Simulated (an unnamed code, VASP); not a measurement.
# ZrTeSe in two plane-wave programs, part 2 of 2

Wanted: the spread between two codes on one cell, functional and k mesh. The cell is taken from a series of runs on this material, whose earlier steps may have relaxed, scaled, displaced or heated it; both programs get it as it stands.

VASP 6.6.1 and the unnamed code.

So far: The structure; VASP: zone-centre phonons, PBE, pair 1.

## 3. The unnamed code: zone-centre phonons, PBE, pair 1

Level of this step: the unnamed code beside VASP: Kohn-Sham DFT, plane waves, PBE (unnamed code).

The unnamed code runs on its PAW soft_1 files.

The same cell, functional and mesh now go to the unnamed code, which takes its cutoff from its data sets.

The input, input.yaml:

```yaml
crystal:
  lattice:
    - [4.0445419623, 0.0, 0.0]
    - [-2.0222709812, 3.502676086, 0.0]
    - [0.0, 0.0, 30.0]
  atoms:
    - { symbol: Zr, position: [0.0, 0.0, 0.3369330758] }
    - { symbol: Se, position: [0.3333333333, 0.6666666667, 0.3834386275] }
    - { symbol: Te, position: [0.6666666667, 0.3333333333, 0.2762949634] }
  periodic: [true, true, false]
kpoints:
  mp_grid: { grid: [12, 12, 1] }
hamiltonian:
  xc: pbe
  pseudopotentials: { kind: paw, paw: { folder: soft_1 } }
scf:
  occupations: { method: fixed }
output:
  eigenvalues: true
phonons:
  method: dfpt
```

Launch:

```console
> dft run input.yaml --threads 4 --pin off --max-ram 16384MiB --backend cpu --events-out ev --progress --plain --runs-dir out
```

Numbers of over 12 decimals in the logs are rounded to 6 here.

The log of the run:

```text
Engine: dft, aarch64-unknown-linux-gnu
Pseudopotentials: kind: paw
Pseudopotential: Zr, paw, valence charge 12, recommended cutoff 420 eV (normal), soft_1/Zr.paw
Pseudopotential: Se, paw, valence charge 16, recommended cutoff 420 eV (normal), soft_1/Se.paw
Pseudopotential: Te, paw, valence charge 16, recommended cutoff 420 eV (normal), soft_1/Te.paw
Functional definition: PBE
  parameter kappa = 0.804
  parameter beta = 0.066725
  exchange = pbe_x(kappa = kappa, mu = beta*pi^2/3)
  correlation = pbe_c(beta = beta)
Crystal: 3 atoms, lattice volume = 425.002 Å³
Basis set: ecut = 420 eV, 8345 PW (Γ), exchange–correlation on 60×60×432 points (8 copies of the dense FFT grid, shifted against one another)
Bands: 27, of which v1, the nominal top of the filled ones, is band 22 counted from 1 (21 counted from 0)
Symmetry: 6 space group operations
k-points: 43 of 144 (irreducible under 2 space group operations, time reversal used)
Non-local potential: Zr, projectors of the file, l = 0: 3, l = 1: 2, l = 2: 2, l = 3: 1
Non-local potential: Se, projectors of the file, l = 0: 2, l = 1: 2, l = 2: 3, l = 3: 1
Non-local potential: Te, projectors of the file, l = 0: 2, l = 1: 2, l = 2: 2, l = 3: 1
PAW form: soft (Blöchl's): semilocal exchange-correlation on the pseudo side does not see the compensation charge
PAW one-centre angular grid: Zr, 590 points (default); XC on 64 Gauss nodes
PAW one-centre angular grid: Se, 590 points (default); XC on 64 Gauss nodes
PAW one-centre angular grid: Te, 590 points (default); XC on 64 Gauss nodes
Initial density: superposition of atomic densities (neutral atoms: chi_scale 0, normalization atom)
Initial wavefunctions: pseudopotential atomic-orbital guess
Functional: x = pbe(κ = 0.804, μ = 0.219515), c = pbe(β = 0.066725)
SCF iter   1: F=—  HF=-16636.693429 eV  |F-HF|=—  |Δ(HF+E_count)|=         —  Δρ=1.53e-2  dr2=1.61e0  ethr=3.10e-3  ⟨swp⟩=7.3  Hψ=5140  notcnv=0  defer=118
preconditioner: auto → Resta (q_TF=auto, 1.870 Å⁻¹)  ε∞=1.9  [insulator: Δε(μ)=0.727 eV  Ē_g=7.500 eV  n_scr=46 (ndim 8)  ℏωp=7.2 eV  f_vac=0.756  ε∞_Penn≈1.9  vacuum switching on, ρ_ref=4.1e-3 e/Å³]
SCF iter   2: F=—  HF=-16636.345837 eV  |F-HF|=—  |Δ(HF+E_count)|=   3.48e-1  Δρ=7.22e-3  dr2=4.17e-1  ethr=3.10e-3  ⟨swp⟩=4.0  Hψ=2464  notcnv=0  defer=125
SCF iter   3: F=—  HF=-16636.311096 eV  |F-HF|=—  |Δ(HF+E_count)|=   3.47e-2  Δρ=4.61e-3  dr2=1.58e-1  ethr=9.49e-4  ⟨swp⟩=3.8  Hψ=1837  notcnv=0  defer=129
SCF iter   4: F=—  HF=-16636.296609 eV  |F-HF|=—  |Δ(HF+E_count)|=   1.45e-2  Δρ=1.72e-3  dr2=3.43e-2  ethr=3.59e-4  ⟨swp⟩=3.5  Hψ=1791  notcnv=0  defer=129
SCF iter   5: F=—  HF=-16636.299430 eV  |F-HF|=—  |Δ(HF+E_count)|=   2.82e-3  Δρ=1.07e-3  dr2=4.22e-2  ethr=7.80e-5  ⟨swp⟩=3.9  Hψ=1901  notcnv=0  defer=129
SCF iter   6: F=—  HF=-16636.296645 eV  |F-HF|=—  |Δ(HF+E_count)|=   2.79e-3  Δρ=5.40e-4  dr2=9.69e-3  ethr=7.80e-5  ⟨swp⟩=2.0  Hψ=1484  notcnv=0  defer=128
SCF iter   7: F=—  HF=-16636.296024 eV  |F-HF|=—  |Δ(HF+E_count)|=   6.21e-4  Δρ=1.23e-4  dr2=2.66e-4  ethr=2.20e-5  ⟨swp⟩=2.9  Hψ=1497  notcnv=0  defer=129
SCF iter   8: F=—  HF=-16636.296054 eV  |F-HF|=—  |Δ(HF+E_count)|=   3.03e-5  Δρ=3.50e-5  dr2=1.91e-5  ethr=6.05e-7  ⟨swp⟩=3.0  Hψ=1921  notcnv=0  defer=129
SCF iter   9: F=—  HF=-16636.296056 eV  |F-HF|=—  |Δ(HF+E_count)|=   2.04e-6  Δρ=1.07e-5  dr2=4.73e-7  ethr=4.33e-8  ⟨swp⟩=3.1  Hψ=1775  notcnv=0  defer=120
SCF iter  10: F=—  HF=-16636.296128 eV  |F-HF|=—  |Δ(HF+E_count)|=   7.15e-5  Δρ=1.06e-6  dr2=1.03e-8  ethr=1.08e-9  ⟨swp⟩=3.0  Hψ=2360  notcnv=0  defer=119
SCF iter  11: F=—  HF=-16636.296128 eV  |F-HF|=—  |Δ(HF+E_count)|=   2.03e-9  Δρ=4.43e-7  dr2=2.07e-9  ethr=2.34e-11  ⟨swp⟩=3.4  Hψ=2213  notcnv=0  defer=119
SCF iter  12: F=—  HF=-16636.296128 eV  |F-HF|=—  |Δ(HF+E_count)|=  4.15e-10  Δρ=1.82e-7  dr2=2.99e-10  ethr=4.71e-12  ⟨swp⟩=3.0  Hψ=2011  notcnv=0  defer=118
SCF iter  13: F=-16636.296128 eV  HF=-16636.296128 eV  |F-HF|=2.18e-11  |Δ(HF+E_count)|=  1.75e-10  Δρ=7.58e-8  dr2=6.88e-11  ethr=1.00e-12  ⟨swp⟩=23.4  Hψ=9842  notcnv=0
SCF 1 converged in 13 iterations: F = -16636.296128 eV  dr2 = 6.88e-11
  greatest PAW one-centre occupation: 1.000 electrons in one spin orbital (limit 2), on the Se atom at site 1 (counted from 0), in its partial waves of l = 2
DFPT response loops at Γ: preconditioner auto → none (the input reference at scf.mixing.eps_inf says where Resta's filter doesn't serve); β = 0.50; Broyden in place of MSR1
SCF converged after 13 iterations
Free energy (F): -16636.296128 eV
Harris-Foulkes:  -16636.296128 eV  (|F-HF|=2.18e-11)
Internal energy: -16636.296128 eV  (E = F + TS)
E sigma→0 (E₀):  -16636.296128 eV
Fermi energy:    -5.073352 eV
--- Per-component energies (eV) ---
  E_band       = -1402.065294
  E_kinetic    = 595.393269
  E_local      = -77098.114565  (includes V_loc(G=0)·N_el)
  E_nonlocal   = -214.723963
  E_hartree    = 38184.515384
  E_xc         = -361.142067
  E_vxc        = -373.499636  (∫ρ·V_xc dr)
  E_paw        = -9765.957962  (= ΣΔE_a)
  E_vpaw       = -680.150215  (= ΣTr[D̂ρ^β])
  E_aug_tail   = -0.000305  (compensation charges beyond the density's cutoff)
  E_ewald      = 32023.734082
  E_smearing   = -0.000000  (= −TS)
  E_closure    = 0.000000  (closes the sum)
  Σ components = -16636.296128   (vs F -16636.296128, Δ=0.00e0)
--- Band table (eV; the first three rows and the last of 43) ---
  k-point 0: bands = [... 18 lower, -8.0465, -6.3182, -5.0734, -5.0734, -4.5087, -4.5087, -3.7511, -1.4018, ... 1 higher]
  k-point 1: bands = [... 18 lower, -8.0213, -6.1962, -5.6635, -5.3730, -4.3914, -4.1947, -3.5730, -1.7199, ... 1 higher]
  k-point 2: bands = [... 18 lower, -7.9594, -6.6496, -5.9571, -5.7688, -4.4428, -3.7793, -3.3332, -2.1517, ... 1 higher]
  k-point 42: bands = [... 18 lower, -8.1003, -7.5155, -7.2101, -6.6187, -4.0655, -3.5044, -3.2639, -2.0646, ... 1 higher]
--- Phonons (Γ-DFPT): 6 representative perturbations + reference, on 43 of 144 k-points (Σ response iterations 25) ---
  k mesh reduced under 2 symmetry operations, with k and −k counted as one. Each operation leaves every solved perturbation unchanged. A smaller set is not used because it would not reduce the number of displacements times k-points to solve
  ASR residual: 9.945e-5 → 0.000e0 eV/Å²; symmetrization residual: 1.720e-5 eV/Å²
  ASR residual per site (eV/Å²): 7.83e-5 2.55e-5 9.94e-5
  Γ frequencies (cm⁻¹): 0.00 0.00 0.00 84.13 84.13 132.34 132.34 147.14 215.38
  non-analytic LO–TO correction: not included (Born effective charges unavailable; polar crystals: no LO–TO splitting at Γ)
```

The job ended after 94 s (4 threads of Arm Neoverse V2, shared host; peak memory 2 GiB).

Reading the cycles: dr2 is the Hartree energy of the density residual (eV), the measure of convergence; HF is the Harris–Foulkes estimate of the energy, which meets the free energy F at convergence.

## 4. Differences

Known differences besides the potentials themselves: fixed occupations in the unnamed code, narrow Gaussian smearing in VASP; the unnamed code cuts the interaction across the vacuum, VASP repeats the sheet with a dipole correction (LDIPOL); the data sets hold 44 valence electrons in the unnamed code (on its PAW soft_1 files) and 24 in VASP; the cutoff is 420 eV in the unnamed code and 500 eV in VASP. Total energies have different zeros and are not compared.

Compared:

```
                              quantity  unnamed   VASP  difference
frequency 1 of the sorted lists (cm⁻¹)     0.0  -137.9      +137.9
```

That frequency is where the two lists differ most. Here are all the zone-centre modes by rising frequency (cm⁻¹; imaginary ones negative). Three are rigid translations and should lie at zero:

```
program                                                       modes
 unnamed      0.0, 0.0, 0.0, 84.1, 84.1, 132.3, 132.3, 147.1, 215.4
   VASP  -137.9, -0.1, -0.1, 84.2, 84.2, 132.9, 132.9, 145.8, 316.6
```

Not compared: the zone-centre modes one by one (VASP has an acoustic mode far from zero). Where the cell holds vacuum, a pressure given here is an average over it and none of the material.

## 5. VASP: zone-centre phonons, PBE, pair 2

Second derivatives magnify differences that forces hide, and they need a tight electronic threshold.

The input, INCAR:

```
SYSTEM = ZrTeSe
PREC = Accurate
ENCUT = 500
EDIFF = 1E-08
NELM = 120
ISMEAR = 0
SIGMA = 0.01
LREAL = .FALSE.
ALGO = Normal
GGA = PE
NBANDS = 18
LASPH = .TRUE.
LORBIT = 11
LWAVE = .FALSE.
LCHARG = .FALSE.
ISIF = 2
LDIPOL = .TRUE.
IDIPOL = 3
DIPOL = 0.5 0.5 0.332
LVHAR = .TRUE.
IBRION = 8
GGA_COMPAT = .FALSE.
EFERMI = MIDGAP
NELMDL = -8
KPAR = 2
```

The input, POSCAR:

```
ZrTeSe
1.0
    4.0834317889      0.0000000000      0.0000000000
   -2.0417158945      3.5363556638      0.0000000000
    0.0000000000      0.0000000000     30.0000000000
Zr Se Te
1 1 1
Direct
    0.0000000000      0.0000000000      0.3369961914
    0.3333333333      0.6666666667      0.3827874086
    0.6666666667      0.3333333333      0.2768830667
```

The input, KPOINTS:

```
Automatic mesh
0
Gamma
12 12 1
0 0 0
```

The projector-augmented-wave data sets are Zr_sv, Se and Te (PBE family, release 64).

Launch:

```console
> mpirun -np 2 vasp_std
```

The log of the run:

```text
[... set-up lines as in an earlier step ...]
 entering main loop
       N       E                     dE             d eps       ncg     rms          rms(c)
DAV:   1     0.175976946728E+03    0.17598E+03   -0.89714E+03   844   0.901E+02
DAV:   2     0.213423308456E+01   -0.17384E+03   -0.16999E+03   932   0.204E+02
DAV:   3    -0.185151900718E+02   -0.20649E+02   -0.20573E+02  1176   0.681E+01
DAV:   4    -0.200878841759E+02   -0.15727E+01   -0.15698E+01  1094   0.137E+01
[...]
DAV:  29    -0.184165279126E+02   -0.20892E-07    0.12346E-09   564   0.253E-05    0.643E-06
DAV:  30    -0.184165279275E+02   -0.14905E-07    0.12251E-09   594   0.242E-05    0.386E-06
DAV:  31    -0.184165279300E+02   -0.25273E-08    0.12750E-09   488   0.890E-06
   1 F= -.18416528E+02 E0= -.18416528E+02  d E =-.258828-173
 Linear response reoptimize wavefunctions to high precision
DAV:   1    -0.184165279316E+02   -0.16109E-08    0.12801E-09   606   0.594E-06
DAV:   2    -0.184165279317E+02   -0.39108E-10    0.12917E-09   470   0.166E-06
[...]
RMM:  15    -0.451279223273E-01   -0.54043E-07   -0.90075E-08  6429   0.562E-05    0.721E-06
RMM:  16    -0.451279069653E-01    0.15362E-07    0.37648E-08  6804   0.356E-05    0.400E-06
RMM:  17    -0.451279144752E-01   -0.75099E-08   -0.33420E-08  6879   0.236E-05    0.242E-06
 first order change of Fermi-energy  -0.30856E+00
 force on displaced ion       3 direction 1 :  -2.351  -0.000  -0.001
 Linear response progress:
  Degree of freedom:   6/  6
       N       E                     dE             d eps       ncg     rms          rms(c)
RMM:   1    -0.824216289663E-01   -0.82422E-01   -0.33386E-02  1774   0.106E+00
RMM:   2    -0.704429135707E-01    0.11979E-01   -0.68408E-03  1399   0.374E-01    0.214E-01
RMM:   3    -0.684558615917E-01    0.19871E-02   -0.55721E-03  1239   0.229E-01    0.829E-02
RMM:   4    -0.683030011254E-01    0.15286E-03   -0.38291E-04  1279   0.921E-02    0.630E-02
[...]
RMM:  25    -0.686759894307E-01   -0.66529E-07   -0.49258E-08  1349   0.848E-06    0.103E-06
RMM:  26    -0.686760057629E-01   -0.16332E-07   -0.12718E-08  1200   0.684E-06    0.216E-07
RMM:  27    -0.686760091790E-01   -0.34161E-08    0.12577E-08   943   0.643E-06    0.396E-07
 first order change of Fermi-energy  -0.10240E+01
 force on displaced ion       3 direction 3 :  -0.000  -0.000  -1.597
 Linear response finished
```

Hardware: 2 MPI ranks of Intel Xeon 6975P-C (Granite Rapids), shared host.

Parts of OUTCAR (step 5):

```text
  Total       -2.2991811     -2.2991811      0.0143621      0.0000000      0.0000000     -0.0000000
  in kB       -8.5031779     -8.5031779      0.0531160      0.0000000      0.0000000     -0.0000000
  external PRESSURE =      -5.6510799 kB  Pullay stress =       0.0000000 kB

 POSITION                                       TOTAL-FORCE (eV/Angst)
 -----------------------------------------------------------------------------------
      0.00000      0.00000     10.10989        -0.000000     -0.000000      0.006176
     -0.00000      2.35757     11.48362         0.000000      0.000000      0.004088
      2.04172      1.17879      8.30649        -0.000000      0.000000     -0.010264
 -----------------------------------------------------------------------------------
    total drift:                                0.000000      0.000000      0.000025

[... 1 part as in an earlier step ...]

[... 1 further part left out ...]
```

## 6. The unnamed code: zone-centre phonons, PBE, pair 2

The same cell, functional and mesh now go to the unnamed code, which takes its cutoff from its data sets.

The cell is taken from a series of runs on this material, whose earlier steps may have relaxed, scaled, displaced or heated it; both programs get it as it stands.

input.yaml, the sections that differ from step 3:

```yaml
crystal:
  lattice:
    - [4.0834317889, 0.0, 0.0]
    - [-2.0417158945, 3.5363556638, 0.0]
    - [0.0, 0.0, 30.0]
  atoms:
    - { symbol: Zr, position: [0.0, 0.0, 0.3369961914] }
    - { symbol: Se, position: [0.3333333333, 0.6666666667, 0.3827874086] }
    - { symbol: Te, position: [0.6666666667, 0.3333333333, 0.2768830667] }
  periodic: [true, true, false]
# kpoints, hamiltonian, scf, output, phonons: as in step 3
```

Launch:

```console
> dft run input.yaml --threads 4 --pin off --max-ram 16384MiB --backend cpu --events-out ev --progress --plain --runs-dir out
```

The log of the run:

```text
[...]
Crystal: 3 atoms, lattice volume = 433.214 Å³
Basis set: ecut = 420 eV, 8393 PW (Γ), exchange–correlation on 60×60×432 points (8 copies of the dense FFT grid, shifted against one another)
Bands: 27, of which v1, the nominal top of the filled ones, is band 22 counted from 1 (21 counted from 0)
Symmetry: 6 space group operations
k-points: 43 of 144 (irreducible under 2 space group operations, time reversal used)
[...]
k-point 2: bands = [... 18 lower, -8.0207, -6.6711, -5.9332, -5.8281, -4.4757, -3.8508, -3.3569, -2.2051, ... 1 higher]
  k-point 42: bands = [... 18 lower, -8.1180, -7.4948, -7.1937, -6.5973, -4.1151, -3.5723, -3.3484, -2.1265, ... 1 higher]
[...]
ASR residual: 9.681e-5 → 0.000e0 eV/Å²; symmetrization residual: 3.841e-5 eV/Å²
  ASR residual per site (eV/Å²): 1.85e-5 9.68e-5 2.31e-5
  Γ frequencies (cm⁻¹): 0.00 0.00 0.00 83.82 83.82 130.15 130.15 144.67 210.14
[...]
[key lines of the parts left out:]
SCF converged after 13 iterations
Free energy (F): -16636.256169 eV
Fermi energy:    -5.154365 eV
```

Elapsed: 1.8 min, on 4 threads of Arm Neoverse V2, shared host; peak memory 2.1 GiB.

## 7. Side by side

What differs besides the data sets and the points named for the pairs above, as far as they apply: the data sets hold 44 valence electrons in the unnamed code (on its PAW soft_1 files) and 24 in VASP. Total energies have different zeros and are not compared.

The two programs side by side:

```
                              quantity  unnamed   VASP  difference
frequency 1 of the sorted lists (cm⁻¹)     0.0  -137.3      +137.3
```

That frequency is where the two lists differ most. Here are all the zone-centre modes by rising frequency (cm⁻¹; imaginary ones negative). Three are rigid translations and should lie at zero:

```
program                                                       modes
 unnamed      0.0, 0.0, 0.0, 83.8, 83.8, 130.2, 130.2, 144.7, 210.1
   VASP  -137.3, -0.2, -0.2, 84.0, 84.0, 130.7, 130.7, 143.2, 311.8
```

Not compared: the zone-centre modes one by one (VASP has an acoustic mode far from zero). Where the cell holds vacuum, a pressure given here is an average over it and none of the material.

## 8. Results

| Item | Value |
| --- | --- |
| difference in frequency 1 of the sorted lists (zone-centre phonons, PBE, pair 1) | 138 cm⁻¹ |
| difference in frequency 1 of the sorted lists (zone-centre phonons, PBE, pair 2) | 137 cm⁻¹ |

The difference in frequency 1 of the sorted lists is 138 cm⁻¹ (zone-centre phonons, PBE, pair 1). The data sets hold unlike numbers of valence electrons (44 in the unnamed code and 24 in VASP), so part of the differences may come from the potentials. What causes the difference of the zone-centre phonons, PBE, pair 1 pair stays open here. What causes the difference of the zone-centre phonons, PBE, pair 2 pair stays open here. How closely two codes agree says nothing of how well the functional describes the real material.

## A fault in the set-up: the dipole correction in a response run

The input of VASP's phonon run in step 5 combines linear response (IBRION = 8) with the dipole correction (LDIPOL). VASP doesn't warn of that, but in this version the combination can spoil the modes that move atoms along the normal. The modes show it: a free slab can be moved in any direction at no cost, so three of them must be zero, yet only two lie within 10 cm⁻¹ of zero.

The rerun leaves the dipole correction out. Changes to INCAR:

```diff
-LDIPOL = .TRUE.
-IDIPOL = 3
-DIPOL = 0.5 0.5 0.332
-LVHAR = .TRUE.
-KPAR = 2
+KPAR = 8
```

KPAR shares the k points among the ranks. The runs side by side:

| run | LDIPOL |
| --- | --- |
| first run | on |
| rerun | off |
| finite displacements | on |

The modes in cm⁻¹, with imaginary ones negative and each column sorted, so that a row need not be the same vibration throughout:

| no. | first run | rerun | finite displacements | unnamed code, unchanged |
| --- | --- | --- | --- | --- |
| 1 | -137.3 | -0.1 | -0.1 | 0.0 |
| 2 | -0.2 | -0.1 | -0.1 | 0.0 |
| 3 | -0.2 | -0.1 | 0.0 | 0.0 |
| 4 | 84.0 | 83.9 | 84.0 | 83.8 |
| 5 | 84.0 | 83.9 | 84.0 | 83.8 |
| 6 | 130.7 | 130.6 | 130.6 | 130.2 |
| 7 | 130.7 | 130.6 | 130.6 | 130.2 |
| 8 | 143.2 | 144.8 | 144.8 | 144.7 |
| 9 | 311.8 | 210.0 | 210.3 | 210.1 |

Finite displacements (IBRION = 6) are an independent check, and do work with the dipole correction. Row by row, the rerun and that check differ by at most 0.3 cm⁻¹. The first run was on 2 MPI ranks of Intel Xeon 6975P-C (Granite Rapids), shared host. The new runs used another build of VASP 6.6.1, on 8 MPI ranks of AMD EPYC (Zen 4) in a virtual machine, shared host.

Other runs of this study shared this setting, and were rerun too (modes are numbered from the lowest):

| run | quantity | first | rerun |
| --- | --- | --- | --- |
| PBE phonon run, first cell vector 4.045 Å | mode 1 (cm⁻¹) | -137.9 | -0.1 |
|  | mode 9 (cm⁻¹) | 316.6 | 215.3 |

Row by row, the first run and the rerun differ most at no. 1 (-137.3 against -0.1 cm⁻¹) and no. 9 (311.8 against 210.0 cm⁻¹). Row by row, the rerun and the unnamed code differ by at most 0.5 cm⁻¹. These values supersede the first ones. Other numbers and conclusions above still rest on the first settings, and may be off too.

[Lines on the potential files, build, host, timing and source positions are cut from VASP's logs without a mark.]

[Logs are printed without paths, hosts, clocks, repeated set-up lines and the standing remarks that a program may print on its own settings, such as how far it seeks lower states.]

[Hosts, paths, dates, database ids (printed as entryN), source tags and the programs' standing remarks are cut or masked in the printed files.]

[VASP runs that did not converge can be left out without a line of their own.]
